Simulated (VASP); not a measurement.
The system is Rh (an interface model).

```
CELL_PARAMETERS angstrom
2.70764 0.00000 0.00000
-1.35382 2.34488 0.00000
0.00000 0.00000 26.54917
ATOMIC_POSITIONS crystal
Rh 0.00000 0.00000 0.00000
Rh 0.33333 0.66667 0.08356
Rh 0.66667 0.33333 0.16659
Rh 0.00000 0.00000 0.25000
Rh 0.33333 0.66667 0.33341
Rh 0.66667 0.33333 0.41644
Rh 0.00000 0.00000 0.50000
Rh 0.66667 0.33333 0.58356
Rh 0.33333 0.66667 0.66659
Rh 0.00000 0.00000 0.75000
Rh 0.66667 0.33333 0.83341
Rh 0.33333 0.66667 0.91644
```

The cell was built by a generator and needn't be a form met in nature.

Base run:

| Item | Value |
| --- | --- |
| Program | VASP 6.6.1 |
| Functional | PBE |
| Potentials or basis | VASP PAW PBE potentials, release 64 (Rh_pv) |
| Cutoff | 520 eV |
| k mesh | 20 × 20 × 3 |
| Occupations | gaussian, width 0.6 eV |
| Spin | no spin polarisation |

Its results: band gap on the k mesh none (metal or under the smearing width); pressure 2.7 GPa; largest force 0.082 eV/Å.

Task: The run is repeated on the same cell with these changes: occupations from gaussian, width 0.6 eV to methfessel-paxton, width 0.1 eV. What comes out?

Result: Band gap on the k mesh none (metal or under the smearing width); pressure 0.1 GPa; largest force 0.009 eV/Å.

Of two timed runs behind this (PBE single point; inputs of 12 atoms), the shorter needed 7.5 min of wall time and the longer 7.8 min, on 4 MPI ranks of Intel Xeon Platinum 8375C (Ice Lake). Launch command: `mpirun -np 4 vasp_std > vasp.out`. The hosts were shared, so the times are rough.

A closer look at the VASP input:

The output of one of the VASP runs behind these results (Rh, PBE, 20×20×3 mesh) holds a warning:

```
Your highest band is occupied at some k-points! Unless you are
performing a calculation for an insulator or semiconductor, without
unoccupied bands, you have included TOO FEW BANDS!! Please increase
the parameter NBANDS in file INCAR to ensure that the highest band
is unoccupied at all k-points. It is always recommended to include
a few unoccupied bands to accelerate the convergence of
molecular-dynamics runs (even for insulators or semiconductors),
since the presence of unoccupied bands improves wavefunction
prediction and helps to suppress 'band-crossings'.
```

With 108 bands the highest one wasn't always empty. A run without an empty band can't tell whether further states should be occupied, and if they should, its results are off.

So the calculation was run again with this line in the INCAR, and nothing else changed:

```
NBANDS = 152
```

The warning no longer appears.

|  | first run | second run |
| --- | --- | --- |
| pressure (GPa) | 2.72 | 2.72 |
| largest force on an atom (eV/Å) | 0.082 | 0.082 |

Here the values hardly move, which could only be known by checking.

Both runs used VASP 6.6.1, the later one in a build with local bug fixes. The second took 30 min on one core of an Intel Xeon 6975P-C, on a shared host.
